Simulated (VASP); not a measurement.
# A vacancy on the Sn site in SnPHO3, part 12 of 17

How easily does a vacancy on the Sn site form in SnPHO3? The host is relaxed first, then a supercell is run with and without the defect. The start is a cell from a database of measured crystal structures.

VASP 6.6.1, plane waves and PAW; the level of theory is named at each step.

So far. Step 12 (Going on with the relaxation): The 3 first neighbours (O) lie 2.19 Å from the site on average (2.16 to 2.22) in the perfect crystal and 2.59 Å on average after the relaxation (+18.5 %, spread from 2.29 to 2.93 Å). Step 12 (Going on with the relaxation): Levels at the Fermi energy are partly filled: the carrier is shared among close levels or spread over a band.

### 14. Going on with the relaxation

Level of this step: PBEsol; plane waves and PAW (Sn, P, O, H) (VASP).

This cell carries charge +2, set by NELECT and balanced by a uniform background.

File INCAR:

```
SYSTEM = Sn3P4H4O12
PREC = Normal
ENCUT = 400
EDIFF = 1E-05
NELM = 120
ISMEAR = 0
SIGMA = 0.05
LREAL = Auto
ALGO = Fast
GGA = PS
NELECT = 106
NBANDS = 76
LORBIT = 11
LWAVE = True
LCHARG = .FALSE.
NCORE = 4
LASPH = .TRUE.
IBRION = 2
NSW = 50
ISIF = 2
EDIFFG = -0.03
POTIM = 0.25
MAXMIX = 40
ISYM = 0
```

File POSCAR:

```
Sn3P4H4O12
1.0
    3.5198677283     -6.0019108099     -0.0608272727
    3.5198677283      6.0019108099     -0.0608272727
   -4.9286754234      0.0000000000      8.0123231586
Sn P O H
3 4 12 4
Direct
    0.9549482168      0.2561346431      0.7686370047
    0.4210053861      0.9861570240      0.0654760793
    0.2636664441      0.8818110085      0.5145827430
    0.3373330627      0.6199811813      0.2158954005
    0.3811389370      0.6386240996      0.7241802996
    0.6559330402      0.3923015498      0.4530263734
    0.5976999744      0.3482483496      0.8939438707
    0.1723348681      0.6736904911      0.2825042992
    0.2601212551      0.6935858937      0.8404224502
    0.6308478138      0.2256978454      0.0060922531
    0.6114855408      0.2022973377      0.5212133480
    0.5243077349      0.8478488048      0.1977570964
    0.4916844907      0.8391804888      0.6644552027
    0.9298720881      0.5994475872      0.5007697304
    0.8388496151      0.4896122197      0.8832815888
    0.1724897123      0.3752712226      0.0538583293
    0.1735667735      0.3723510328      0.5873156961
    0.4738204062      0.2501355964      0.2569615080
    0.3458383457      0.1494423823      0.7205485774
    0.5137151078      0.6429237916      0.3504942290
    0.6031527359      0.6868915237      0.8355604598
    0.5406120501      0.5029105707      0.9728448618
    0.5600006207      0.5151824656      0.5114093587
```

File KPOINTS:

```
Automatic mesh
0
Gamma
2 2 2
0 0 0
```

The projector-augmented-wave data sets are Sn, P, O and H (PBE family, release 64).

Command:

```sh
$ mpirun -np 4 vasp_std
```

What it wrote:

```text
[... set-up lines as in an earlier step ...]
 entering main loop
       N       E                     dE             d eps       ncg     rms          rms(c)
DAV:   1     0.582049005409E+03    0.58205E+03   -0.44473E+04  1232   0.101E+03
DAV:   2    -0.110394817868E+03   -0.69244E+03   -0.66889E+03  1548   0.262E+02
DAV:   3    -0.163816757551E+03   -0.53422E+02   -0.52937E+02  1488   0.779E+01
DAV:   4    -0.164683153129E+03   -0.86640E+00   -0.86300E+00  1520   0.103E+01
DAV:   5    -0.164702359508E+03   -0.19206E-01   -0.19180E-01  1528   0.146E+00BRMIX: very serious problems
 the old and the new charge density differ
 old charge density:   108.00000 new  105.99999
    0.384E+01
RMM:   6    -0.148726251649E+03    0.15976E+02   -0.48852E+01  1216   0.211E+01    0.176E+01
RMM:   7    -0.148309939045E+03    0.41631E+00   -0.53787E+00  1216   0.643E+00    0.780E+00
RMM:   8    -0.148056193919E+03    0.25375E+00   -0.88817E-01  1216   0.342E+00    0.121E+00
RMM:   9    -0.148071940401E+03   -0.15746E-01   -0.22795E-01  1314   0.134E+00    0.490E-01
[...]
RMM:  13    -0.148078526508E+03   -0.13742E-03   -0.58224E-04  1269   0.750E-02    0.262E-02
RMM:  14    -0.148078542327E+03   -0.15820E-04   -0.16063E-04  1277   0.347E-02    0.180E-02
RMM:  15    -0.148078543152E+03   -0.82528E-06   -0.21582E-05   838   0.151E-02
   1 F= -.14807854E+03 E0= -.14807854E+03  d E =-.148079E+03
[... from here on, the cycles between the ionic steps are left out ...]
   2 F= -.14809103E+03 E0= -.14809103E+03  d E =-.124876E-01
   5 F= -.14810976E+03 E0= -.14810976E+03  d E =-.145374E-01
   9 F= -.14815440E+03 E0= -.14815440E+03  d E =-.223741E-01
  13 F= -.14817237E+03 E0= -.14817237E+03  d E =-.179705E-01
  17 F= -.14820388E+03 E0= -.14820388E+03  d E =-.159342E-01
  21 F= -.14822887E+03 E0= -.14822887E+03  d E =-.988848E-02
  25 F= -.14824405E+03 E0= -.14824405E+03  d E =-.688629E-02
  29 F= -.14825643E+03 E0= -.14825643E+03  d E =-.625220E-02
  33 F= -.14826527E+03 E0= -.14826527E+03  d E =-.331411E-02
  37 F= -.14826957E+03 E0= -.14826957E+03  d E =-.161004E-02
  41 F= -.14827258E+03 E0= -.14827258E+03  d E =-.102236E-02
  45 F= -.14827449E+03 E0= -.14827449E+03  d E =-.120661E-02
  49 F= -.14827601E+03 E0= -.14827601E+03  d E =-.127630E-02
  50 F= -.14827676E+03 E0= -.14827676E+03  d E =-.748861E-03
 trial-energy change:   -0.000749  1 .order   -0.000717   -0.001222   -0.000212
 step:   1.1693(harm=  1.1693)  dis= 0.00379  next Energy=  -148.276753 (dE=-0.740E-03)
 writing wavefunctions
```

Run time: 4.4 min. Hardware: 4 MPI ranks of Intel Xeon 6975P-C (Granite Rapids), shared host; peak memory 0.66 GiB.

From OUTCAR (step 14):

```text
 ion  position               nearest neighbor table
   1  0.955  0.256  0.769-  15 2.29  16 2.35   9 2.45  17 2.62  11 2.62  13 2.71   5 3.10   7 3.27
                             3 3.71
   2  0.421  0.986  0.065-  10 1.95  12 1.96  18 1.98   9 2.00   4 3.13   6 3.25   7 3.28   5 3.30

 k-point     1 :       0.0000    0.0000    0.0000
  band No.  band energies     occupation
    ...
     49      -0.4429      2.00000
     50      -0.2936      2.00000
     51      -0.2830      2.00000
     52      -0.0146      2.00000
     53       0.7910      2.00000
     54       2.2504      0.00000
     55       2.8559      0.00000
     56       5.1787      0.00000
     57       5.8983      0.00000
     58       5.9646      0.00000
    ...

  Total      -31.0685227    -18.9353275    -24.8860213      1.4650138     -2.7907193     -0.1848911
  in kB     -148.6169099    -90.5775239   -119.0427889      7.0079234    -13.3494627     -0.8844304
  external PRESSURE =    -119.4124076 kB  Pullay stress =       0.0000000 kB

 POSITION                                       TOTAL-FORCE (eV/Angst)
 -----------------------------------------------------------------------------------
      0.49447     -4.21148      6.06980         0.019292      0.003751      0.011893
      1.24988     -2.75291      0.59415         0.028313     -0.008441      0.005350
      1.47663      3.79373      4.05405         0.006157     -0.054817      0.047878
      2.27096      1.81700      1.67344         0.035813      0.027321     -0.018646
      0.04271      1.50307      5.74315        -0.027306     -0.026577     -0.003983
      1.43705     -1.52337      3.52105         0.020445     -0.017192     -0.037440
     -1.08090     -1.57657      7.13215        -0.005111     -0.007924     -0.040997
      1.63849      3.18990      2.15773        -0.018068      0.042696      0.040622
     -0.72222      2.53068      6.73866        -0.015739     -0.038146     -0.036965
      3.11037     -2.62299      0.02582        -0.031457     -0.011688      0.024884
      0.23372     -2.32272      4.10391         0.002097      0.008625     -0.003340
      3.85107      1.90646      1.62952        -0.009334      0.005794      0.007874
      1.34538      2.09286      5.10989         0.024024      0.036462     -0.041213
      2.86683     -2.03405      3.84461        -0.037641      0.017166      0.010048
[...]
-----------------------------------------------------------------------------------
    total drift:                               -0.004753     -0.007617      0.000131

  FREE ENERGIE OF THE ION-ELECTRON SYSTEM (eV)
  ---------------------------------------------------
  free  energy   TOTEN  =      -148.2767619982 eV

  energy  without entropy=     -148.2767619982  energy(sigma->0) =     -148.27676200

[... 5 parts as in an earlier step ...]

[... 10 further parts left out ...]
[key lines of the parts left out:]
E-fermi :   1.3272
```

CONTCAR:

```
Sn3P4H4O12
   1.00000000000000
     3.5198677282999999   -6.0019108099000000   -0.0608272727000000
     3.5198677282999999    6.0019108099000000   -0.0608272727000000
    -4.9286754233999996    0.0000000000000000    8.0123231585999992
  Sn              P               O               H
     3     4    12     4
Direct
     0.9579217921528455    0.2562313375012825    0.7667761144821654
     0.4612653911727124    0.0025937642534634    0.0776759583545355
     0.2540179932810057    0.8861045614018733    0.5146321535505807
     0.3224870404028353    0.6252247529128593    0.2160532746736195
     0.3881483502044434    0.6385808023771432    0.7245842353409712
     0.6442125928918052    0.3903977552559097    0.4473087730694137
     0.6060547726003331    0.3433772127787654    0.8973556067111326
     0.1600792360322622    0.6915604179298285    0.2757666083724500
     0.2806384013061332    0.7022838967280087    0.8484993400518028
     0.6673706315839858    0.2303451517398258    0.0100379273190410
     0.5895106063123426    0.2025137631420065    0.5182125419974323
     0.5380224479074016    0.8556646127060563    0.2139568895192911
     0.4701195645734985    0.8188181317186193    0.6475392951658195
     0.9206159374882984    0.5817148259812457    0.4912424697395235
     0.8246648080889272    0.4759299722954697    0.8655425302765648
     0.1606766327287050    0.3912145768718251    0.0478939811129625
     0.1884409863390921    0.3653287169661993    0.6012559679249426
     0.4623398311440964    0.2425751276964551    0.2498582034863498
     0.3379851045718637    0.1321591131643409    0.7367261082977754
     0.4628861057837505    0.6100445595787918    0.3452333827031867
     0.6241095010571918    0.7071049927392464    0.8310405393346276
     0.5706084638352676    0.5113240219949315    0.9866848937495982
     0.5622480286412055    0.5286350422658450    0.5073539648662144
```

Step by step (22 of 50):

| step | energy less that of the first step (eV) | largest force (eV/Å) |
| --- | --- | --- |
| 1 | 0.0000 | 0.6564 |
| 3 | -0.0167 | 0.4665 |
| 6 | -0.0432 | 0.2759 |
| 8 | -0.0649 | 0.2826 |
| 10 | -0.0849 | 0.2473 |
| 13 | -0.0938 | 0.4170 |
| 15 | -0.1094 | 0.3019 |
| 17 | -0.1253 | 0.3233 |
| 20 | -0.1486 | 0.2154 |
| 22 | -0.1568 | 0.1638 |
| 24 | -0.1643 | 0.1871 |
| 27 | -0.1716 | 0.2330 |
| 29 | -0.1779 | 0.2112 |
| 31 | -0.1833 | 0.1789 |
| 34 | -0.1875 | 0.1349 |
| 36 | -0.1894 | 0.1593 |
| 38 | -0.1915 | 0.0983 |
| 41 | -0.1940 | 0.0923 |
| 43 | -0.1946 | 0.1351 |
| 45 | -0.1959 | 0.0875 |
| 48 | -0.1975 | 0.0620 |
| 50 | -0.1982 | 0.0730 |

The atoms that moved most (Å):

| atom | dx | dy | dz | length |
| --- | --- | --- | --- | --- |
| H20 | -0.269 | 0.108 | -0.037 | 0.292 |
| O10 | 0.125 | -0.191 | 0.029 | 0.231 |
| Sn2 | 0.139 | -0.143 | 0.094 | 0.221 |
| O19 | -0.168 | -0.057 | 0.131 | 0.221 |
| O8 | 0.053 | 0.181 | -0.054 | 0.196 |
| H22 | 0.067 | -0.130 | 0.109 | 0.182 |
| O16 | 0.044 | 0.167 | -0.048 | 0.179 |
| O17 | -0.041 | -0.131 | 0.111 | 0.177 |

Final coordinates:

```xyz
23
Lattice="3.5199 -6.0019 -0.0608 3.5199 6.0019 -0.0608 -4.9287 0.0000 8.0123" Properties=species:S:1:pos:R:3 pbc="T T T"
Sn    0.4945   -4.2115    6.0698
Sn    4.7698    3.2490    0.5333
Sn    1.4766    3.7937    4.0540
P     2.2710    1.8170    1.6734
P     0.0427    1.5031    5.7432
P     1.4371   -1.5234    3.5211
P    -1.0809   -1.5766    7.1322
O     1.6385    3.1899    2.1577
O    -0.7222    2.5307    6.7387
O     3.1104   -2.6230    0.0258
O     0.2337   -2.3227    4.1039
O     3.8511    1.9065    1.6295
O     1.3454    2.0929    5.1099
O     2.8668   -2.0341    3.8446
O     0.3119   -2.0931    6.8559
O     1.7065    1.3837    0.3502
O    -1.0142    1.0617    4.7838
O     1.2497   -1.3190    1.9591
O    -1.9762   -1.2353    5.8743
H     2.0750    0.8832    2.7009
H     0.5898    0.4981    6.5776
H    -1.0548   -0.3558    7.8398
H     1.3392   -0.2017    3.9987
```

The run used up its steps with a largest force of 0.07 eV/Å at its last finished step, short of the threshold. The session uses it under a looser, picked bar, without proof that a minimum is near.

### Going back to the unfinished relaxation

The relaxation in step 14 stopped after 50 ionic steps without meeting its force threshold of 0.03 eV/Å, because NSW = 50 allowed no more. The sign is a missing line: its log doesn't end with «reached required accuracy». So its last structure isn't yet a minimum, and its CONTCAR becomes the POSCAR of a further run.

The new tries, beside the failed run:

| run | outcome | wall time |
| --- | --- | --- |
| first run | not converged after 50 ionic steps | 4.4 min |
| a restart from CONTCAR | converged after 26 ionic steps | 5.8 min |

The first run was on 4 MPI ranks of Intel Xeon 6975P-C (Granite Rapids), shared host. The rerun used another build of VASP 6.6.1, on 4 MPI ranks of AMD EPYC (Zen 4) in a virtual machine, shared host. The input that worked differs from the first in these lines:

```diff
-NSW = 50
+NSW = 200
```

Started by `mpirun -np 4 vasp_std`, it ends with:

```text
RMM:   3    -0.148281476058E+03    0.48637E-04   -0.33445E-04  1216   0.654E-02    0.257E-02
RMM:   4    -0.148281495114E+03   -0.19057E-04   -0.14682E-04  1213   0.389E-02    0.324E-02
RMM:   5    -0.148281486926E+03    0.81888E-05   -0.19401E-05   837   0.159E-02
  26 F= -.14828149E+03 E0= -.14828149E+03  d E =-.245895E-03
 trial-energy change:   -0.000246  1 .order   -0.000234   -0.000344   -0.000124
 step:   1.3322(harm=  1.3322)  dis= 0.00261  next Energy=  -148.281510 (dE=-0.269E-03)
 reached required accuracy - stopping structural energy minimisation
 writing wavefunctions
```

Among its results: energy -148.2815 eV; gap 1.194 eV; pressure -11.99 GPa. The further steps changed the free energy by -4.7 meV for the cell. Wherever the unfinished run's energy is used above, it is off by that much.

(Continued in part 13 of 17.)

[Lines on the potential files, build, host, timing and source positions are cut from VASP's logs without a mark.]

[Logs are printed without paths, hosts, clocks, repeated set-up lines and the standing remarks that a program may print on its own settings, such as how far it seeks lower states.]

[Hosts, paths, dates, database ids (printed as entryN), source tags and the programs' standing remarks are cut or masked in the printed files.]

[In band tables of VASP the shares of atoms and orbitals are scaled to a sum of 1 inside the atoms' spheres.]

[Runs that stopped without an error message from VASP are left out.]
